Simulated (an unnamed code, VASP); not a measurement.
# SnSe2 in two plane-wave programs, part 2 of 2

One calculation is typed for both programs; each brings its own data sets. How far apart do they land? The cell is taken from a series of runs on this material, whose earlier steps may have relaxed, scaled, displaced or heated it; both programs get it as it stands.

VASP 6.6.1 and the unnamed code.

So far: The starting structure; VASP: zone-centre phonons, PBE, pair 1.

## (3) the unnamed code: zone-centre phonons, PBE, pair 1

Level of this step: the unnamed code beside VASP: Kohn-Sham DFT, plane waves, PBE (unnamed code).

The unnamed code runs on its PAW soft_1 files.

The same cell, functional and mesh now go to the unnamed code, which takes its cutoff from its data sets.

File input.yaml:

```yaml
crystal:
  lattice:
    - [3.8683279779, 0.0, 0.0]
    - [-1.9341639889, 3.450572408, 0.0]
    - [0.0, 0.0, 29.9272]
  atoms:
    - { symbol: Sn, position: [0.0, 0.0, 0.3341441899] }
    - { symbol: Se, position: [0.3333647631, 0.6667295263, 0.3868187161] }
    - { symbol: Se, position: [0.6666352369, 0.3332704737, 0.2814696637] }
  periodic: [true, true, false]
kpoints:
  mp_grid: { grid: [9, 9, 1] }
hamiltonian:
  xc: pbe
  pseudopotentials: { kind: paw, paw: { folder: soft_1 } }
scf:
  occupations: { method: fixed }
output:
  eigenvalues: true
phonons:
  method: dfpt
```

On the command line:

```bash
dft run input.yaml --threads 4 --pin off --max-ram 16384MiB --backend cpu --events-out ev --progress --plain --runs-dir out
```

Numbers of over 12 decimals in the logs are rounded to 6 here.

Log:

```text
Warning: crystal.symmetry: narrowed to the stabiliser of the run's FFT grids — unitary ops 4 → 2. A phonons.method: dfpt run fills in the rows of the dynamical matrix that it does not solve by its symmetry operations, which is exact only for operations that map its FFT grids onto themselves: filled in by any other, the frequencies could depend on the order in which like atoms are typed, or, by more than the grids' own error, on where the crystal sits among the grids' points. Excluded: 2 operations. The run can therefore solve more perturbations, solve them on more k-points, or both, and cost more. [rest of the remark cut]
Engine: dft, aarch64-unknown-linux-gnu
Pseudopotentials: kind: paw
Pseudopotential: Sn, paw, valence charge 14, recommended cutoff 420 eV (normal), soft_1/Sn.paw
Pseudopotential: Se, paw, valence charge 16, recommended cutoff 420 eV (normal), soft_1/Se.paw
Functional definition: PBE
  parameter kappa = 0.804
  parameter beta = 0.066725
  exchange = pbe_x(kappa = kappa, mu = beta*pi^2/3)
  correlation = pbe_c(beta = beta)
Crystal: 3 atoms, lattice volume = 399.467 Å³
Basis set: ecut = 420 eV, 7897 PW (Γ), exchange–correlation on 54×54×432 points (8 copies of the dense FFT grid, shifted against one another)
Bands: 28, of which v1, the nominal top of the filled ones, is band 23 counted from 1 (22 counted from 0)
Symmetry: 4 space group operations
k-points: 25 of 81 (irreducible under 2 space group operations, time reversal used)
Non-local potential: Sn, projectors of the file, l = 0: 2, l = 1: 2, l = 2: 2, l = 3: 1
Non-local potential: Se, projectors of the file, l = 0: 2, l = 1: 2, l = 2: 3, l = 3: 1
PAW form: soft (Blöchl's): semilocal exchange-correlation on the pseudo side does not see the compensation charge
PAW one-centre angular grid: Sn, 590 points (default); XC on 64 Gauss nodes
PAW one-centre angular grid: Se, 590 points (default); XC on 64 Gauss nodes
Initial density: superposition of atomic densities (neutral atoms: chi_scale 0, normalization atom)
Initial wavefunctions: pseudopotential atomic-orbital guess
Functional: x = pbe(κ = 0.804, μ = 0.219515), c = pbe(β = 0.066725)
iter 1 solved again at ethr=2.38e-3 eV; its pass at ethr=3.10e-3 eV (dr2=1.09e0 eV) is discarded
SCF iter   1: F=—  HF=-16963.756956 eV  |F-HF|=—  |Δ(HF+E_count)|=         —  Δρ=1.32e-2  dr2=1.10e0  ethr=2.38e-3  ⟨swp⟩=1.6  Hψ=3818  notcnv=0  defer=65
preconditioner: auto → Resta (q_TF=auto, 1.903 Å⁻¹)  ε∞=1.4  [insulator: Δε(μ)=1.087 eV  Ē_g=15.589 eV  n_scr=40 (ndim 8)  ℏωp=9.5 eV  f_vac=0.768  ε∞_Penn≈1.4  vacuum switching on, ρ_ref=1.8e-2 e/Å³]
SCF iter   2: F=—  HF=-16963.486666 eV  |F-HF|=—  |Δ(HF+E_count)|=   2.70e-1  Δρ=5.80e-3  dr2=1.65e-1  ethr=2.38e-3  ⟨swp⟩=4.2  Hψ=1222  notcnv=0  defer=74
SCF iter   3: F=—  HF=-16963.464456 eV  |F-HF|=—  |Δ(HF+E_count)|=   2.22e-2  Δρ=3.07e-3  dr2=3.61e-2  ethr=3.59e-4  ⟨swp⟩=4.0  Hψ=1407  notcnv=0  defer=74
SCF iter   4: F=—  HF=-16963.462073 eV  |F-HF|=—  |Δ(HF+E_count)|=   2.38e-3  Δρ=8.95e-4  dr2=2.59e-3  ethr=7.85e-5  ⟨swp⟩=3.2  Hψ=1014  notcnv=0  defer=75
SCF iter   5: F=—  HF=-16963.462354 eV  |F-HF|=—  |Δ(HF+E_count)|=   2.82e-4  Δρ=1.49e-4  dr2=6.69e-5  ethr=5.64e-6  ⟨swp⟩=3.2  Hψ=1174  notcnv=0  defer=75
SCF iter   6: F=—  HF=-16963.462390 eV  |F-HF|=—  |Δ(HF+E_count)|=   3.57e-5  Δρ=4.12e-5  dr2=5.09e-6  ethr=1.46e-7  ⟨swp⟩=3.7  Hψ=1490  notcnv=0  defer=75
SCF iter   7: F=—  HF=-16963.462392 eV  |F-HF|=—  |Δ(HF+E_count)|=   2.52e-6  Δρ=1.09e-5  dr2=2.96e-7  ethr=1.11e-8  ⟨swp⟩=2.8  Hψ=1108  notcnv=0  defer=75
SCF iter   8: F=—  HF=-16963.462433 eV  |F-HF|=—  |Δ(HF+E_count)|=   4.04e-5  Δρ=1.27e-6  dr2=5.09e-9  ethr=6.44e-10  ⟨swp⟩=3.4  Hψ=1419  notcnv=0  defer=74
SCF iter   9: F=—  HF=-16963.462433 eV  |F-HF|=—  |Δ(HF+E_count)|=   5.85e-9  Δρ=2.56e-7  dr2=5.02e-10  ethr=1.11e-11  ⟨swp⟩=3.0  Hψ=1384  notcnv=0  defer=74
SCF iter  10: F=-16963.462433 eV  HF=-16963.462433 eV  |F-HF|=2.91e-11  |Δ(HF+E_count)|=  5.02e-10  Δρ=5.18e-8  dr2=1.18e-11  ethr=1.00e-12  ⟨swp⟩=27.9  Hψ=7002  notcnv=0
SCF 1 converged in 10 iterations: F = -16963.462433 eV  dr2 = 1.18e-11
  greatest PAW one-centre occupation: 1.000 electrons in one spin orbital (limit 2), on the Se atom at site 2 (counted from 0), in its partial waves of l = 2
DFPT response loops at Γ: preconditioner auto → none (the input reference at scf.mixing.eps_inf says where Resta's filter doesn't serve); β = 0.50; Broyden in place of MSR1
SCF converged after 10 iterations
Free energy (F): -16963.462433 eV
Harris-Foulkes:  -16963.462433 eV  (|F-HF|=2.91e-11)
Internal energy: -16963.462433 eV  (E = F + TS)
E sigma→0 (E₀):  -16963.462433 eV
Fermi energy:    -6.112845 eV
--- Per-component energies (eV) ---
  E_band       = -1501.008746
  E_kinetic    = 387.518983
  E_local      = -90717.452304  (includes V_loc(G=0)·N_el)
  E_nonlocal   = -563.653656
  E_hartree    = 45177.276244
  E_xc         = -294.244314
  E_vxc        = -258.673167  (∫ρ·V_xc dr)
  E_paw        = -8631.813596  (= ΣΔE_a)
  E_vpaw       = -703.300819  (= ΣTr[D̂ρ^β])
  E_aug_tail   = -0.000461  (compensation charges beyond the density's cutoff)
  E_ewald      = 37678.906670
  E_smearing   = -0.000000  (= −TS)
  E_closure    = -0.000000  (closes the sum)
  Σ components = -16963.462433   (vs F -16963.462433, Δ=0.00e0)
--- Band table (eV; the first three rows and the last of 25) ---
  k-point 0: bands = [... 19 lower, -6.6735, -6.5972, -6.3502, -6.2067, -4.7671, -3.2404, -1.7624 (-1.7624°), -1.5242, ... 1 higher]
  k-point 1: bands = [... 19 lower, -6.9710, -6.9211, -6.7777, -6.1128, -4.2428, -2.5240, -1.9294, -1.2783, ... 1 higher]
  k-point 2: bands = [... 19 lower, -7.7167, -7.4347, -6.7720, -6.1278, -4.2024, -2.1350, -0.9876 (-0.9876°), -0.7667, ... 1 higher]
  k-point 24: bands = [... 19 lower, -9.1072, -8.0004, -7.1461, -6.4711, -4.3001, -1.4392, -0.6662, -0.4236, ... 1 higher]
  ° read free of the cell's end (the report's vacuum.weakly_bound_levels)
--- Phonons (Γ-DFPT): 9 representative perturbations + reference, on 25 of 81 k-points (Σ response iterations 32) ---
  ASR residual: 4.048e-5 → 0.000e0 eV/Å²; symmetrization residual: 4.394e-5 eV/Å²
  The last average, over the group as it would stand without the narrowing to the FFT grids, took up to 8.180e-6 eV/Å² of the zone centre's force constants
  ASR residual per site (eV/Å²): 4.05e-5 1.50e-5 3.63e-5
  Γ frequencies (cm⁻¹): 0.00 0.00 0.00 102.23 104.50 125.55 139.00 171.43 241.15
  non-analytic LO–TO correction: not included (Born effective charges unavailable; polar crystals: no LO–TO splitting at Γ)
```

Wall time 63 s (4 threads of Arm Neoverse V2, shared host); peak memory 1.4 GiB.

## (4) Comparison

Known differences besides the potentials themselves: fixed occupations in the unnamed code, narrow Gaussian smearing in VASP; the unnamed code cuts the interaction across the vacuum, VASP repeats the sheet with a dipole correction (LDIPOL); the data sets hold 46 valence electrons in the unnamed code (on its PAW soft_1 files) and 26 in VASP; the cutoff is 420 eV in the unnamed code and 500 eV in VASP. Total energies have different zeros and are not compared.

Compared:

| quantity | unnamed code | VASP | difference |
| --- | --- | --- | --- |
| frequency 1 of the sorted lists (cm⁻¹) | 0.0 | -43.1 | +43.1 |

That frequency is where the two lists differ most. Here are all the zone-centre modes by rising frequency (cm⁻¹; imaginary ones negative). Three are rigid translations and should lie at zero:

```
program                                                        modes
 unnamed     0.0, 0.0, 0.0, 102.2, 104.5, 125.5, 139.0, 171.4, 241.2
   VASP  -43.1, -0.2, -0.1, 102.5, 104.5, 125.6, 139.1, 171.8, 236.7
```

Not compared: the zone-centre modes one by one (VASP has an acoustic mode far from zero). Where the cell holds vacuum, a pressure given here is an average over it and none of the material.

## (5) VASP: zone-centre phonons, PBE, pair 2

Second derivatives magnify differences that forces hide, and they need a tight electronic threshold.

File INCAR:

```
SYSTEM = SnSe2
PREC = Accurate
ENCUT = 500
EDIFF = 1E-08
NELM = 120
ISMEAR = 0
SIGMA = 0.01
LREAL = .FALSE.
ALGO = Normal
GGA = PE
NBANDS = 19
LORBIT = 11
LWAVE = .FALSE.
LCHARG = .FALSE.
ISIF = 2
LDIPOL = .TRUE.
IDIPOL = 3
DIPOL = 0.5 0.5 0.334
LVHAR = .TRUE.
IBRION = 8
LASPH = .TRUE.
GGA_COMPAT = .FALSE.
EFERMI = MIDGAP
NELMDL = -8
KPAR = 2
```

File POSCAR:

```
SnSe2
1.0
    3.8683279779      0.0000000000      0.0000000000
   -1.9341639889      3.4840731110      0.0000000000
    0.0000000000      0.0000000000     29.9272000000
Sn Se
1 2
Direct
    0.0000000000      0.0000000000      0.3341441899
    0.3336512004      0.6673024007      0.3866115039
    0.6663487996      0.3326975993      0.2816768759
```

File KPOINTS:

```
Automatic mesh
0
Gamma
9 9 1
0 0 0
```

The projector-augmented-wave data sets are Sn_d and Se (PBE family, release 64).

On the command line:

```bash
mpirun -np 2 vasp_std
```

Log:

```text
[... set-up lines as in an earlier step ...]
 entering main loop
       N       E                     dE             d eps       ncg     rms          rms(c)
DAV:   1     0.170674959448E+03    0.17067E+03   -0.10047E+04  1150   0.974E+02
DAV:   2     0.856284385132E+01   -0.16211E+03   -0.15852E+03  1319   0.211E+02
DAV:   3    -0.115533622913E+02   -0.20116E+02   -0.19997E+02  1185   0.847E+01
DAV:   4    -0.121111870150E+02   -0.55782E+00   -0.55693E+00  1297   0.175E+01
[...]
DAV:  26    -0.118289924895E+02   -0.11744E-06    0.72924E-10   921   0.860E-05    0.350E-05
DAV:  27    -0.118289925110E+02   -0.21506E-07    0.17995E-09  1020   0.436E-05    0.692E-06
DAV:  28    -0.118289925149E+02   -0.38322E-08    0.18950E-09   885   0.328E-05
   1 F= -.11828993E+02 E0= -.11828993E+02  d E =0.000000E+00
 Linear response reoptimize wavefunctions to high precision
DAV:   1    -0.118289925174E+02   -0.25266E-08    0.19128E-09  1004   0.169E-05
DAV:   2    -0.118289925175E+02   -0.58208E-10    0.19093E-09   664   0.768E-06
[...]
RMM:  12    -0.802181930624E-01   -0.28939E-07    0.21993E-08  1995   0.346E-05    0.398E-06
RMM:  13    -0.802181899566E-01    0.31059E-08    0.11904E-07  2104   0.196E-05    0.363E-06
RMM:  14    -0.802181822939E-01    0.76627E-08   -0.13559E-08  1850   0.200E-05    0.221E-06
 first order change of Fermi-energy  -0.21389E-01
 force on displaced ion       2 direction 2 :  -0.000  -2.439   0.294
 Linear response progress:
  Degree of freedom:   6/  6
       N       E                     dE             d eps       ncg     rms          rms(c)
RMM:   1    -0.128263533876E+00   -0.12826E+00   -0.22292E-02  2282   0.163E+00
RMM:   2    -0.106831450077E+00    0.21432E-01   -0.96279E-03  1889   0.496E-01    0.146E-01
RMM:   3    -0.105103285632E+00    0.17282E-02   -0.29353E-03  1726   0.215E-01    0.858E-02
RMM:   4    -0.104822446853E+00    0.28084E-03   -0.24903E-04  1795   0.813E-02    0.352E-02
[...]
RMM:  22    -0.105191050297E+00   -0.49983E-07   -0.23283E-09  1664   0.604E-06    0.436E-07
RMM:  23    -0.105191101124E+00   -0.50827E-07   -0.61412E-10  1708   0.657E-06    0.306E-07
RMM:  24    -0.105191103343E+00   -0.22197E-08   -0.74011E-09  1179   0.452E-06    0.113E-07
 first order change of Fermi-energy   0.37569E+00
 force on displaced ion       2 direction 3 :   0.000   0.283  -8.932
 Linear response finished
```

Parts of OUTCAR (step 5):

```text
  Total       -0.3725678     -1.7129508      0.0264168     -0.0000000     -0.0013557     -0.0000000
  in kB       -1.4799237     -6.8042278      0.1049336     -0.0000000     -0.0053852     -0.0000000
  external PRESSURE =      -2.7264059 kB  Pullay stress =       0.0000000 kB

 POSITION                                       TOTAL-FORCE (eV/Angst)
 -----------------------------------------------------------------------------------
      0.00000      0.00000     10.00000        -0.000000      0.000000      0.000000
      0.00000      2.32493     11.57020        -0.000000     -0.000441      0.012157
      1.93416      1.15914      8.42980         0.000000      0.000441     -0.012157
 -----------------------------------------------------------------------------------
    total drift:                                0.000001      0.000000      0.000015

[... 1 part as in an earlier step ...]

[... 1 further part left out ...]
```

## (6) the unnamed code: zone-centre phonons, PBE, pair 2

The same cell, functional and mesh now go to the unnamed code, which takes its cutoff from its data sets.

The cell is taken from a series of runs on this material, whose earlier steps may have relaxed, scaled, displaced or heated it; both programs get it as it stands.

input.yaml, the sections that differ from step 3:

```yaml
crystal:
  lattice:
    - [3.8683279779, 0.0, 0.0]
    - [-1.9341639889, 3.484073111, 0.0]
    - [0.0, 0.0, 29.9272]
  atoms:
    - { symbol: Sn, position: [0.0, 0.0, 0.3341441899] }
    - { symbol: Se, position: [0.3336512003, 0.6673024007, 0.3866115039] }
    - { symbol: Se, position: [0.6663487997, 0.3326975993, 0.2816768759] }
  periodic: [true, true, false]
# kpoints, hamiltonian, scf, output, phonons: as in step 3
```

On the command line:

```bash
dft run input.yaml --threads 4 --pin off --max-ram 16384MiB --backend cpu --events-out ev --progress --plain --runs-dir out
```

Log:

```text
[...]
Crystal: 3 atoms, lattice volume = 403.345 Å³
Basis set: ecut = 420 eV, 7965 PW (Γ), exchange–correlation on 54×54×432 points (8 copies of the dense FFT grid, shifted against one another)
Bands: 28, of which v1, the nominal top of the filled ones, is band 23 counted from 1 (22 counted from 0)
Symmetry: 4 space group operations
[...]
k-point 24: bands = [... 19 lower, -9.1110, -7.9758, -7.1297, -6.4745, -4.3719, -1.5073, -0.6953, -0.4955, ... 1 higher]
  ° read free of the cell's end (the report's vacuum.weakly_bound_levels)
[...]
ASR residual: 5.970e-5 → 0.000e0 eV/Å²; symmetrization residual: 3.883e-5 eV/Å²
[...]
ASR residual per site (eV/Å²): 5.97e-5 4.88e-5 4.20e-5
  Γ frequencies (cm⁻¹): 0.00 0.00 0.00 101.64 104.55 120.73 139.60 169.63 239.03
[...]
[key lines of the parts left out:]
SCF converged after 10 iterations
Free energy (F): -16963.447542 eV
Fermi energy:    -6.132911 eV
```

Elapsed: 70 s, on 4 threads of Arm Neoverse V2, shared host; peak memory 1.4 GiB.

## (7) Comparison

What differs besides the data sets and the points named for the pairs above, as far as they apply: the data sets hold 46 valence electrons in the unnamed code (on its PAW soft_1 files) and 26 in VASP. Total energies have different zeros and are not compared.

Both answers:

```
                              quantity  unnamed  VASP  difference
frequency 1 of the sorted lists (cm⁻¹)     0.0  -43.3       +43.3
```

That frequency is where the two lists differ most. Here are all the zone-centre modes by rising frequency (cm⁻¹; imaginary ones negative). Three are rigid translations and should lie at zero:

```
program                                                        modes
 unnamed     0.0, 0.0, 0.0, 101.6, 104.5, 120.7, 139.6, 169.6, 239.0
   VASP  -43.3, -0.3, -0.2, 101.9, 104.6, 120.7, 139.6, 170.0, 234.5
```

Not compared: the zone-centre modes one by one (VASP has an acoustic mode far from zero). Where the cell holds vacuum, a pressure given here is an average over it and none of the material.

## (8) Results

| Item | Value |
| --- | --- |
| difference in frequency 1 of the sorted lists (zone-centre phonons, PBE, pair 1) | 43 cm⁻¹ |
| difference in frequency 1 of the sorted lists (zone-centre phonons, PBE, pair 2) | 43 cm⁻¹ |

The difference in frequency 1 of the sorted lists is 43 cm⁻¹ (zone-centre phonons, PBE, pair 1). The data sets hold unlike numbers of valence electrons (46 in the unnamed code and 26 in VASP), so part of the differences may come from the potentials. What causes the difference of the zone-centre phonons, PBE, pair 1 pair stays open here. What causes the difference of the zone-centre phonons, PBE, pair 2 pair stays open here. 1 further pair of this series is not shown here. How closely two codes agree says nothing of how well the functional describes the real material.

## Correction: the dipole correction in a response run

The input of VASP's phonon run in step 5 combines linear response (IBRION = 8) with the dipole correction (LDIPOL). VASP doesn't warn of that, but in this version the combination can spoil the modes that move atoms along the normal. The modes show it: a free slab can be moved in any direction at no cost, so three of them must be zero, yet only two lie within 10 cm⁻¹ of zero.

The rerun leaves the dipole correction out. Changes to INCAR:

```diff
-LDIPOL = .TRUE.
-IDIPOL = 3
-DIPOL = 0.5 0.5 0.334
-LVHAR = .TRUE.
-KPAR = 2
+KPAR = 8
```

KPAR shares the k points among the ranks. The runs of the test:

| run | LDIPOL |
| --- | --- |
| first run | on |
| rerun | off |
| finite displacements | on |

The modes in cm⁻¹, with imaginary ones negative and each column sorted, so that a row need not be the same vibration throughout:

| no. | first run | rerun | finite displacements | unnamed code, unchanged |
| --- | --- | --- | --- | --- |
| 1 | -43.3 | -0.3 | -0.3 | 0.0 |
| 2 | -0.3 | -0.2 | -0.1 | 0.0 |
| 3 | -0.2 | 0.0 | 0.0 | 0.0 |
| 4 | 101.9 | 101.9 | 101.8 | 101.6 |
| 5 | 104.6 | 104.6 | 104.6 | 104.5 |
| 6 | 120.7 | 120.6 | 120.8 | 120.7 |
| 7 | 139.6 | 139.6 | 139.7 | 139.6 |
| 8 | 170.0 | 169.8 | 169.8 | 169.6 |
| 9 | 234.5 | 239.6 | 239.9 | 239.0 |

Finite displacements (IBRION = 6) are an independent check, and do work with the dipole correction. Row by row, the rerun and that check differ by at most 0.3 cm⁻¹. The first run was on 2 MPI ranks of AMD EPYC 7R13 (Zen 3), shared host. The new runs used another build of VASP 6.6.1, on 8 MPI ranks of AMD EPYC (Zen 4) in a virtual machine, shared host.

Other runs of this study shared this setting, and were rerun too (modes are numbered from the lowest):

| run | quantity | first | rerun |
| --- | --- | --- | --- |
| PBE phonon run | mode 1 (cm⁻¹) | -43.1 | -0.2 |
|  | mode 9 (cm⁻¹) | 236.7 | 241.8 |

Row by row, the first run and the rerun differ most at no. 1 (-43.3 against -0.3 cm⁻¹) and no. 9 (234.5 against 239.6 cm⁻¹). Row by row, the rerun and the unnamed code differ by at most 0.6 cm⁻¹. The new values replace the first ones. The other numbers above are still those of the first settings.

[Lines on the potential files, build, host, timing and source positions are cut from VASP's logs without a mark.]

[Logs are printed without paths, hosts, clocks, repeated set-up lines and the standing remarks that a program may print on its own settings, such as how far it seeks lower states.]

[Hosts, paths, dates, database ids (printed as entryN), source tags and the programs' standing remarks are cut or masked in the printed files.]

[VASP runs that did not converge can be left out without a line of their own.]
